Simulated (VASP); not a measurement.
# MgZnO4 (P4/mmm) in VASP: a series of runs, part 3 of 3

VASP 6.6.1. The steps go on from the part before.

## Step 6: Single point, PBE

This run uses another cell than the first one, of 12.22 Å³/atom, 1.264 times its volume.

INCAR

```
SYSTEM = MgZnO4
ALGO = Normal
EDIFF = 1E-6
ENCUT = 600
GGA = PE
GGA_COMPAT = .FALSE.
ISIF = 2
ISMEAR = 0
LASPH = .TRUE.
LCHARG = .FALSE.
LREAL = .FALSE.
LWAVE = .FALSE.
NBANDS = 32
NELM = 120
PREC = Accurate
SIGMA = 0.1
```

KPOINTS

```
k-points
0
G
  6 6 4
  0 0 0
```

POSCAR

```
MgZnO4
1.0
    2.8928295334      0.0000000000      0.0000000000
    0.0000000000      2.8928295334      0.0000000000
    0.0000000000      0.0000000000      8.7636464211
Mg Zn O
1 1 4
Direct
    0.0000000000      0.0000000000      0.0000000000
    0.5000000000      0.5000000000      0.5000000000
    0.0000000000      0.0000000000      0.5916349130
    0.5000000000      0.5000000000      0.0889737493
    0.5000000000      0.5000000000      0.9110262507
    0.0000000000      0.0000000000      0.4083650870
```

Potentials or basis: VASP PAW PBE potentials, release 64 (Mg_sv, Zn, O).

Started as:

```console
cat potpaw_PBE.64/Mg_sv/POTCAR potpaw_PBE.64/Zn/POTCAR potpaw_PBE.64/O/POTCAR > POTCAR
mpirun -np 1 vasp_std > vasp.out
```

OUTCAR:

```text
SYSTEM = MgZnO4
   EDIFF = 1E-6
   ENCUT = 600
   GGA = PE
   ISIF = 2
   ISMEAR = 0
   LASPH = .TRUE.
   LREAL = .FALSE.
   NELM = 120
   PREC = Accurate

 ion  position               nearest neighbor table
   1  0.000  0.000  0.000-
   2  0.500  0.500  0.500-   3 2.20   6 2.20   3 2.20   6 2.20   3 2.20   6 2.20   3 2.20   6 2.20

   3  0.000  0.000  0.592-   6 1.61   2 2.20   2 2.20   2 2.20   2 2.20
   4  0.500  0.500  0.089-   5 1.56
   5  0.500  0.500  0.911-   4 1.56
   6  0.000  0.000  0.408-   3 1.61   2 2.20   2 2.20   2 2.20   2 2.20

  LATTYP: Found a simple tetragonal cell.
 ALAT       =     2.8928295334
 C/A-ratio  =     3.0294375524

  Lattice vectors:

 A1 = (   2.8928295334,   0.0000000000,   0.0000000000)
 A2 = (   0.0000000000,   2.8928295334,   0.0000000000)
 A3 = (   0.0000000000,   0.0000000000,   8.7636464211)

Analysis of symmetry for initial positions (statically):
=====================================================================
 Subroutine PRICEL returns:
 Original cell was already a primitive cell.

 Routine SETGRP: Setting up the symmetry group for a
 simple tetragonal supercell.

 Subroutine GETGRP returns: Found 16 space group operations
 (whereof 16 operations were pure point group operations)
 out of a pool of 16 trial point group operations.

The static configuration has the point symmetry D_4h.

Analysis of symmetry for dynamics (positions and initial velocities):
=====================================================================
 Subroutine PRICEL returns:
 Original cell was already a primitive cell.

 Routine SETGRP: Setting up the symmetry group for a
 simple tetragonal supercell.

 Subroutine GETGRP returns: Found 16 space group operations
 (whereof 16 operations were pure point group operations)
 out of a pool of 16 trial point group operations.

The dynamic configuration has the point symmetry D_4h.
[... 122 lines left out ...]
   ISMEAR =     0;   SIGMA  =   0.10  broadening in eV -4-tet -1-fermi 0-gaus
   EFERMI_NEDOS =   21; number of points for ismear=-14 and -15
   IALGO  =     38    algorithm
   IMIX   =      4    mixing-type and parameters
     AMIX     =   0.40;   BMIX     =  1.00
     AMIX_MAG =   1.60;   BMIX_MAG =  1.00
  volume/ion in A,a.u.               =      12.22        82.49
  Fermi-wavevector in a.u.,A,eV,Ry     =   1.401363  2.648192 26.719363  1.963818
  Thomas-Fermi vector in A             =   2.524232
   LORBIT       =      0    0 simple, 1 ext, 2 COOP (PROOUT), +10 PAW based schemes
   GGA     = PE    functional components
   LHFCALC =     F    Hartree Fock is set to
   AEXX    =    0.0000 exact exchange contribution
   IVDW    =     0    specifies the selected vdW correction
   LEPSILON=     F    determine dielectric tensor
   LRPA    =     F    only Hartree local field effects (RPA)
 non-spin polarized calculation
 Gauss-broadening in eV      SIGMA  =   0.10
  energy-cutoff  :      600.00
  volume of cell :       73.34
 maximum number of plane-waves:      2480
 NGX is ok and might be reduce to    24
   NGX = 11   NGY = 11   NGZ = 35

 number of electron      45.9999988 magnetization

 Free energy of the ion-electron system (eV)
  ---------------------------------------------------
  ext. energy  EPLUGINS =         0.00000000
  ---------------------------------------------------
  free energy    TOTEN  =       -27.27717266 eV

  energy without entropy =      -27.27717266  energy(sigma->0) =      -27.27717266

 E-fermi :   1.6524     XC(G=0):  -9.7160

 val. band max:        1.2077193698   @ k =   0.5000   0.0000   0.0000
 cond. band min:       2.0734603333   @ k =   0.0000   0.0000   0.5000
 fundamental gap:      0.8657409636
 Fermi energy:         1.6523948969

 k-point     1 :       0.0000    0.0000    0.0000
  band No.  band energies     occupation
      1     -73.2669      2.00000
      2     -40.0262      2.00000
      3     -40.0116      2.00000
      4     -40.0116      2.00000
      5     -20.2581      2.00000
      6     -20.0819      2.00000
[... 829 lines left out ...]
     31      11.5573      0.00000
     32      12.3310      0.00000

 [... further k-points ...]
[... 5 lines left out ...]
  --------------------------------------------------------------------------------------
  -------------------------------------------------------------------------------------
  Total        0.1511847      0.1511847      0.3785413      0.0000000      0.0000000     -0.0000000
  in kB        3.3028423      3.3028423      8.2697682      0.0000000      0.0000000     -0.0000000
  external PRESSURE =       4.9584843 kB  Pullay stress =       0.0000000 kB

 VOLUME and BASIS-vectors are now :
 -----------------------------------------------------------------------------
  energy-cutoff  :      600.00
  volume of cell :       73.34
      direct lattice vectors                 reciprocal lattice vectors
     2.892829533  0.000000000  0.000000000     0.345682312  0.000000000  0.000000000
     0.000000000  2.892829533  0.000000000     0.000000000  0.345682312  0.000000000
     0.000000000  0.000000000  8.763646421     0.000000000  0.000000000  0.114107753

 POSITION                                       TOTAL-FORCE (eV/Angst)
 -----------------------------------------------------------------------------------
      0.00000      0.00000      0.00000         0.000000     -0.000000      0.000000
      1.44641      1.44641      4.38182         0.000000     -0.000000      0.000000
      0.00000      0.00000      5.18488         0.000000     -0.000000      0.130804
      1.44641      1.44641      0.77973         0.000000      0.000000      0.152618
      1.44641      1.44641      7.98391         0.000000      0.000000     -0.152618
      0.00000      0.00000      3.57877         0.000000     -0.000000     -0.130804
 -----------------------------------------------------------------------------------
    total drift:                                0.000000     -0.000000      0.000000

  FREE ENERGIE OF THE ION-ELECTRON SYSTEM (eV)
  ---------------------------------------------------
  free  energy   TOTEN  =       -27.2771726604 eV

  energy  without entropy=      -27.2771726604  energy(sigma->0) =      -27.27717266
```

OSZICAR:

```text
N       E                     dE             d eps       ncg     rms          rms(c)
DAV:   1     0.504844284420E+03    0.50484E+03   -0.26846E+04  1984   0.193E+03
DAV:   2     0.182206656876E+02   -0.48662E+03   -0.45588E+03  2176   0.492E+02
DAV:   3    -0.288967982783E+02   -0.47117E+02   -0.46191E+02  2288   0.154E+02
DAV:   4    -0.303673195525E+02   -0.14705E+01   -0.14662E+01  2536   0.265E+01
DAV:   5    -0.303945528555E+02   -0.27233E-01   -0.27229E-01  2304   0.300E+00    0.143E+01
DAV:   6    -0.275061606135E+02    0.28884E+01   -0.51441E+00  2728   0.329E+01    0.763E+00
DAV:   7    -0.273281021252E+02    0.17806E+00   -0.14818E+00  2280   0.736E+00    0.357E+00
DAV:   8    -0.272884755758E+02    0.39627E-01   -0.23709E-01  2608   0.516E+00    0.588E-01
DAV:   9    -0.272786941441E+02    0.97814E-02   -0.39712E-02  2832   0.406E+00    0.190E-01
DAV:  10    -0.272782018994E+02    0.49224E-03   -0.67484E-03  2416   0.651E-01    0.784E-02
DAV:  11    -0.272774707909E+02    0.73111E-03   -0.11952E-03  2656   0.473E-01    0.414E-02
DAV:  12    -0.272771919157E+02    0.27888E-03   -0.54076E-04  2808   0.475E-01    0.241E-02
DAV:  13    -0.272771620094E+02    0.29906E-04   -0.27886E-04  2624   0.159E-01    0.118E-02
DAV:  14    -0.272771722410E+02   -0.10232E-04   -0.55435E-05  2192   0.414E-02    0.355E-03
DAV:  15    -0.272771726604E+02   -0.41940E-06   -0.27626E-06  2224   0.334E-02
   1 F= -.27277173E+02 E0= -.27277173E+02  d E =-.164457E-10
```

Run time: 80 s. Hardware: 1 thread of Intel Xeon Platinum 8488C (Sapphire Rapids), shared host; peak memory 0.23 GiB.

Results:

* Free energy: -27.2772 eV
* Pressure: 0.5 GPa
* Largest force: 0.153 eV/Å
* Band gap on the k mesh: 0.87 eV, indirect (least direct gap 1.13 eV)

Forces on the atoms (eV/Å):
```
Mg   0.000  0.000  0.000
Zn   0.000  0.000  0.000
O    0.000  0.000  0.131
O    0.000  0.000  0.153
O    0.000  0.000 -0.153
O    0.000  0.000 -0.131
```

Levels at points of the mesh, in eV from the valence-band top:
| k point | band 19 | band 20 | band 21 | band 22 | band 23 | band 24 | band 25 | band 26 | band 27 | band 28 |
| --- | --- | --- | --- | --- | --- | --- | --- | --- | --- | --- |
| (0.00, 0.00, 0.00) | -3.52 | -0.32 | -0.32 | -0.21 | -0.21 | 0.97 | 1.38 | 3.36 | 4.25 | 6.70 |
| (0.50, 0.00, 0.00) | -3.02 | -2.35 | -1.79 | -0.49 | 0.00 | 2.45 | 3.34 | 6.96 | 7.22 | 8.62 |
| (0.50, 0.50, 0.00) | -4.39 | -1.88 | -1.88 | -1.05 | -1.05 | 2.64 | 3.02 | 3.57 | 6.98 | 8.44 |
| (0.00, 0.00, 0.50) | -3.52 | -0.27 | -0.27 | -0.26 | -0.26 | 0.87 | 1.88 | 2.98 | 4.42 | 6.62 |
| (0.50, 0.00, 0.50) | -2.96 | -2.29 | -1.79 | -0.49 | 0.00 | 2.39 | 3.31 | 6.99 | 7.26 | 8.54 |
| (0.50, 0.50, 0.50) | -4.39 | -1.86 | -1.86 | -1.08 | -1.08 | 2.62 | 2.82 | 3.85 | 7.08 | 8.28 |

Caveat: the cutoff is under 1.25 times the usual one of these potentials, so pressure, stress and relaxed cells hold a basis-set (Pulay) error. PBE gaps usually lie below the measured ones, often by a third to a half.

## Step 7: Summary

```csv
potentials or basis,cell,k mesh,cutoff (eV),smearing,second run,gap on the mesh (eV),pressure (GPa),largest force (eV/Å)
"VASP PAW PBE potentials, release 64 (Mg, Zn, O)","a = 3.252, b = 3.252, c = 5.486 Å, 6 atoms",6 × 6 × 4,520,gaussian 0.1 eV,-,none,64.0,30.61
"VASP PAW PBE potentials, release 64 (Mg, Zn, O)","a = 2.893, b = 2.893, c = 8.764 Å, 6 atoms",6 × 6 × 4,520,gaussian 0.1 eV,-,0.87,0.4,0.15
"VASP PAW PBE potentials, release 64 (Mg, Zn, O)","a = 2.892, b = 2.892, c = 9.115 Å, 6 atoms",10 × 10 × 4,520,gaussian 0.02 eV,-,0.89,0.3,0.14
"VASP PAW PBE potentials, release 64 (Mg_sv, Zn, O)","a = 3.252, b = 3.252, c = 5.486 Å, 6 atoms",6 × 6 × 4,600,gaussian 0.1 eV,valence_matched,none,64.1,30.52
"VASP PAW PBE potentials, release 64 (Mg_sv, Zn, O)","a = 2.893, b = 2.893, c = 8.764 Å, 6 atoms",6 × 6 × 4,600,gaussian 0.1 eV,valence_matched,0.87,0.5,0.15
```

Alike in all rows: task single point; level PBE; no spin polarisation.

Caveats: the standard files for N, O and F lose accuracy on very short bonds (some runs); forces of over 1 eV/Å act on the atoms, so gaps and moduli don't describe the material at rest (some runs); the cutoff is under 1.25 times the usual one of these potentials, so pressure, stress and relaxed cells hold a basis-set (Pulay) error (some runs).

Absolute energies hang on the potentials; compare differences alone.

Follow-up:

A setting needs another look in some of the VASP runs behind these results. With these potentials the plane-wave cutoff is too low for an accurate stress. An incomplete basis shows most in the stress, where it acts as a false pressure (Pulay stress), and so also in a relaxed cell. The usual choice for stresses is about 1.3 times the largest ENMAX.

The runs in the next table were repeated with the change shown and all else as before. No other runs are compared here.

| run | change | quantity | first run | second run |
| --- | --- | --- | --- | --- |
| step 6: MgZnO4, PBE, 6×6×4 mesh, Mg_sv, input cell of 12.22 Å³ per atom | ENCUT 600 → 650 | pressure (GPa) | 0.50 | 0.35 |
| MgZnO4, PBE, 6×6×4 mesh, Mg_sv, input cell of 9.67 Å³ per atom; its input isn't in this part, but step 7 uses its results | ENCUT 600 → 650 | pressure (GPa) | 64.07 | 63.92 |

The changes in the table are small in absolute terms, which could only be known by checking.

All runs used VASP 6.6.1, the later ones in a build with local bug fixes that don't change this comparison. The second runs took 53 s to 55 s each on one core of an Intel Xeon, on a shared host.
